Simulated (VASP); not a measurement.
# GW on NaCl (Halite): a test of the settings, part 3 of 3

How far does the GW correction to the gap of NaCl (Halite) depend on the settings? The starting structure is a measured crystal structure from the Crystallography Open Database. Cell and atoms stay as given.

VASP 6.6.1.

Results so far: G0W0 (response cutoff 100 eV, 4×4×4 mesh) 7.70 eV; G0W0 (response cutoff 160 eV, 4×4×4 mesh) 7.85 eV; G0W0 (response cutoff 240 eV, 4×4×4 mesh) 7.96 eV; GW0 with iterated eigenvalues (response cutoff 160 eV, 4×4×4 mesh) 8.39 eV; G0W0 (response cutoff 100 eV, 5×5×5 mesh) 7.69 eV.

## (7) G0W0 (response cutoff 100 eV, 4×4×4 mesh, 8 empty bands)

Level of this step: G0W0 on LDA; plane waves and PAW (Cl_GW, Na_sv_GW) (VASP).

It reads the orbitals and their derivatives (WAVECAR and WAVEDER) of a run with the empty bands, which follows a ground-state run; neither is shown.

Input file INCAR:

```
SYSTEM = NaCl
PREC = Accurate
ENCUT = 400
ISMEAR = 0
SIGMA = 0.01
LREAL = .FALSE.
GGA = CA
NBANDS = 16
ALGO = EVGW0
NELMGW = 1
ENCUTGW = 100
NOMEGA = 40
PRECFOCK = Fast
NBANDSGW = 16
LWAVE = .FALSE.
LCHARG = .FALSE.
```

Input file POSCAR:

```
NaCl
1.0
    0.0000000000      2.8202800000      2.8202800000
    2.8202800000      0.0000000000      2.8202800000
    2.8202800000      2.8202800000      0.0000000000
Cl Na
1 1
Direct
    0.5000000000      0.5000000000      0.5000000000
    0.0000000000      0.0000000000      0.0000000000
```

Input file KPOINTS:

```
Automatic mesh
0
Gamma
4 4 4
0 0 0
```

The projector-augmented-wave data sets are Cl_GW and Na_sv_GW (LDA family, release 64).

Run with:

```bash
$ mpirun -np 4 vasp_std
```

The program printed:

```text
[banner, memory and clock lines left out]
running    4 mpi-ranks, on    1 nodes
[...]
[... a notice as in an earlier step ...]

 LDA part: xc-table for (Slater(with rela. corr.)+CA(PZ))
 , standard interpolation
 found WAVECAR, reading the header
 POSCAR, INCAR and KPOINTS ok, starting setup
[...]
reading WAVECAR
 the WAVECAR file was read successfully
 initial charge from wavefunction
 available memory per node:    161.95 GB, setting MAXMEM to    165832

 The Fermi energy was updated, please check that it is located mid-gap
 values below the HOMO (VB) or above the LUMO (CB) will cause erroneous energies
 E-fermi :   1.2165

 calculate exact exchange contribution
 the WAVEDER file was read successfully
energies w=
    0.000    0.000    1.925    0.000    3.840    0.000    5.735    0.000
    7.603    0.000    9.438    0.000   11.236    0.000   12.997    0.000
   14.720    0.000   16.409    0.000   18.068    0.000   19.701    0.000
[...]
total number of BLAS operations          5.62 Gflops
NQ=   4    0.2500    0.2500    0.0000,
|.........|.........|.........|.........|.........|.........|.........|.........
 performed         90000 updates of chi_q(r,r)
 total number of BLAS operations          7.84 Gflops
NQ=   5    0.5000    0.2500    0.0000,
|.........|.........|.........|.........|.........|.........|.........|.........
 performed        128000 updates of chi_q(r,r)
 total number of BLAS operations         10.95 Gflops
NQ=   6   -0.2500    0.2500    0.0000,
|.........|.........|.........|.........|.........|.........|.........|.........
 performed        161000 updates of chi_q(r,r)
 total number of BLAS operations         13.49 Gflops
NQ=   7    0.5000    0.5000    0.0000,
|.........|.........|.........|.........|.........|.........|.........|.........
 performed        180000 updates of chi_q(r,r)
 total number of BLAS operations         15.31 Gflops
NQ=   8   -0.2500    0.5000    0.2500,
|.........|.........|.........|.........|.........|.........|.........|.........
 performed        207000 updates of chi_q(r,r)
 total number of BLAS operations         17.52 Gflops
 resolving degeneracies of screened two electron integrals

 calculate QP shifts <psi_nk| G(iteration)W_0 |psi_nk>: iteration 1
 entering main loop
```

The job ended after 12 s (4 MPI ranks of AMD EPYC 7R43, shared host; peak memory 0.43 GiB).

Parts of OUTCAR (step 7):

```text
 QP shifts <psi_nk| G(iteration)W_0 |psi_nk>: iteration 1
 for sc-GW calculations column KS-energies equals QP-energies in previous step
 and V_xc(KS)=  KS-energies - (<T + V_ion + V_H > + <T+V_H+V_ion>^1  + <V_x>^1)
 k-point   1 :       0.0000    0.0000    0.0000
  band No.  KS-energies  QP-energies   sigma(KS)   V_xc(KS)     V^pw_x(r,r')   Z            occupation Imag(sigma)
    ...
      5     -13.7134     -14.8631     -16.4869     -14.8501     -24.1257       0.7024       2.0000       2.4131
      6      -1.1345      -2.0926     -15.7447     -14.5462     -18.7853       0.7993       2.0000       0.2917
      7      -1.1345      -2.0926     -15.7447     -14.5462     -18.7853       0.7993       2.0000       0.2917
      8      -1.1345      -2.0926     -15.7447     -14.5462     -18.7853       0.7993       2.0000       0.2917
      9       3.5676       5.6110      -6.3696      -8.7632      -4.1798       0.8537       0.0000      -0.1798
     10       9.6170      12.3706      -5.4394      -8.6576      -3.4318       0.8556       0.0000      -0.2215
     11       9.6170      12.3706      -5.4394      -8.6576      -3.4318       0.8556       0.0000      -0.2215
     12       9.6170      12.3706      -5.4394      -8.6576      -3.4318       0.8556       0.0000      -0.2215
    ...

[... 1 part as in an earlier step ...]

[... 2 further parts left out ...]
[key lines of the parts left out:]
E-fermi :   1.2165
```

G0W0 (response cutoff 100 eV, 4×4×4 mesh, 8 empty bands): the quasiparticle gap on this mesh is 7.704 eV, +3.002 eV from the LDA gap on the same points, with 16 bands.

## (8) Comparison

```tsv
run	LDA gap on the mesh (eV)	GW gap (eV)	correction (eV)	bands
G0W0 (response cutoff 100 eV, 4×4×4 mesh)	4.702	7.699	2.997	104
G0W0 (response cutoff 160 eV, 4×4×4 mesh)	4.702	7.854	3.152	208
G0W0 (response cutoff 240 eV, 4×4×4 mesh)	4.702	7.961	3.259	380
GW0 with iterated eigenvalues (response cutoff 160 eV, 4×4×4 mesh)	4.702	8.388	3.686	208
G0W0 (response cutoff 100 eV, 5×5×5 mesh)	4.704	7.689	2.985	104
G0W0 (response cutoff 100 eV, 4×4×4 mesh, 8 empty bands)	4.702	7.704	3.002	16
```

## (9) Results

```
gap, G0W0 (response cutoff 100 eV, 4×4×4 mesh)                          : 7.699 eV
gap, G0W0 (response cutoff 160 eV, 4×4×4 mesh)                          : 7.854 eV
gap, G0W0 (response cutoff 240 eV, 4×4×4 mesh)                          : 7.961 eV
gap, GW0 with iterated eigenvalues (response cutoff 160 eV, 4×4×4 mesh) : 8.388 eV
gap, G0W0 (response cutoff 100 eV, 5×5×5 mesh)                          : 7.689 eV
gap, G0W0 (response cutoff 100 eV, 4×4×4 mesh, 8 empty bands)           : 7.704 eV
```

**Reading.** The correction to the LDA gap of NaCl (Halite) is +2.997 eV at a response cutoff of 100 eV, +3.152 eV at a response cutoff of 160 eV, +3.259 eV at a response cutoff of 240 eV. The number of bands rises with the cutoff. On a 5×5×5 mesh in place of 4×4×4 the correction is +2.985 eV against +2.997 eV. Iterating the eigenvalues in G raises the gap by +0.534 eV. With 8 empty bands alone, a slip made on purpose, the correction is +3.002 eV against +2.997 eV. Errors of the two band edges can cancel in a gap, so a value close to the better runs would prove nothing. From a response cutoff of 160 to 240 eV the correction still moves by +0.107 eV, so cutoff and bands aren't shown to be converged. The LDA gap along the bands, from another run on this structure, is 4.696 eV. On the 4×4×4 mesh it is 4.702 eV, so this mesh comes close to the edges. On the 5×5×5 mesh it is 4.704 eV, so this mesh comes close to the edges. Further runs on this material are not shown.

## Correction: the frequency grid was too coarse

The main run discussed here is shown in an earlier part, not in this one.

VASP gave no warning about it, but the frequency grid of the run of evGW0 on LDA for NaCl with 208 bands and a gap of 8.388 eV is coarse. The input set NOMEGA = 40 and nothing else about the grid, which reaches 227 eV with a spacing of 1.82 eV near 10 eV. A coarse grid also brings a wide broadening, because the default CSHIFT goes as OMEGAMAX/NOMEGA, and that shifts the quasiparticle levels.

The cure is more frequencies, with the end of the grid's dense part (OMEGAMAX) set by hand. CSHIFT is fixed as well, or the broadening would change with every grid. After a fresh ground state and empty bands, the GW step runs with these changes:

```diff
-NOMEGA = 40
+NOMEGA = 384
+MAXMEM = 1400
+OMEGAMAX = 30
+CSHIFT = 0.2
```

MAXMEM only caps each rank's memory. Started by `mpirun -np 8 vasp_std`, it gives these band edges in OUTCAR:

```text
 k-point   1 :       0.0000    0.0000    0.0000
  band No. old QP-enery  QP-energies   sigma(KS)   T+V_ion+V_H  V^pw_x(r,r')   Z            occupation Imag(sigma)
    ...
      8      -3.3272      -3.3373     -16.7516      13.4116     -18.7853       0.7915       2.0000       0.0256
      9       4.9571       4.9580      -7.3727      12.3308      -4.1798       0.8513       0.0000      -0.0351
```

All runs of the test:

| run | NOMEGA | OMEGAMAX (eV) | CSHIFT (eV) | spacing near 10 eV (eV) | gap (eV) | wall time |
| --- | --- | --- | --- | --- | --- | --- |
| first run | 40 | default | default | 1.82 | 8.388 | 4.7 min |
| the same again | 40 | default | default | 1.82 | 8.388 | 2.8 min |
| test | 192 | 30 | 0.4 | 0.30 | 8.310 | 2.8 min |
| test | 192 | 30 | 0.2 | 0.30 | 8.297 | 2.7 min |
| rerun | 384 | 30 | 0.2 | 0.15 | 8.295 | 4.3 min |

Doubling the grid from 192 to 384 points moves the gap by 2 meV. Halving the broadening from 0.4 to 0.2 eV moves it by 13 meV. So the frequency integration is now good to about 0.02 eV. The first run was on 4 MPI ranks of AMD EPYC 7R43 (Zen 3), shared host. The new runs used another build of VASP 6.6.1, on 8 MPI ranks of AMD EPYC (Zen 4) in a virtual machine, shared host.

Each of these GW runs was repeated in this way:

| run | first gap (eV) | rerun (eV) | change (eV) | NOMEGA | last doubling (eV) | wall time, on various hosts |
| --- | --- | --- | --- | --- | --- | --- |
| G0W0 on LDA, 16 bands, ENCUTGW 100 eV, 4×4×4 mesh (step 7) | 7.704 | 7.620 | -0.084 | 40 → 384 | +0.004 | 12 s (4 ranks) → 13 s (4 ranks) |
| G0W0 on LDA, 104 bands, ENCUTGW 100 eV, 4×4×4 mesh | 7.699 | 7.626 | -0.073 | 40 → 384 | -0.002 | 28 s (4 ranks) → 23 s (8 ranks) |
| G0W0 on LDA, 208 bands, ENCUTGW 160 eV, 4×4×4 mesh | 7.854 | 7.787 | -0.068 | 40 → 384 | 0.000 | 94 s (4 ranks) → 59 s (8 ranks) |
| evGW0 on LDA, 208 bands, ENCUTGW 160 eV, 4×4×4 mesh | 8.388 | 8.295 | -0.093 | 40 → 384 | -0.002 | 4.7 min (4 ranks) → 4.3 min (8 ranks) |
| G0W0 on LDA, 380 bands, ENCUTGW 240 eV, 4×4×4 mesh | 7.961 | 7.882 | -0.079 | 40 → 768 | -0.008 | 3.5 min (4 ranks) → 8.4 min (5 ranks) |
| G0W0 on LDA, 104 bands, ENCUTGW 100 eV, 5×5×5 mesh | 7.689 | 7.616 | -0.073 | 40 → 384 | -0.009 | 2.4 min (4 ranks) → 52 s (8 ranks) |

The coarse grids put every gap too high, by 0.07 to 0.09 eV. The reruns' values replace them. Differences between these gaps change by up to 0.025 eV. Any other number above that rests on the quasiparticle levels is still that of the coarse grid. The reruns keep the bands, response cutoff and k mesh of the first, so they say nothing about convergence in those.

[Lines on the potential files, build, host, timing and source positions are cut from VASP's logs without a mark.]

[Logs are printed without paths, hosts, clocks, repeated set-up lines and the standing remarks that a program may print on its own settings, such as how far it seeks lower states.]

[Hosts, paths, dates, database ids (printed as entryN), source tags and the programs' standing remarks are cut or masked in the printed files.]
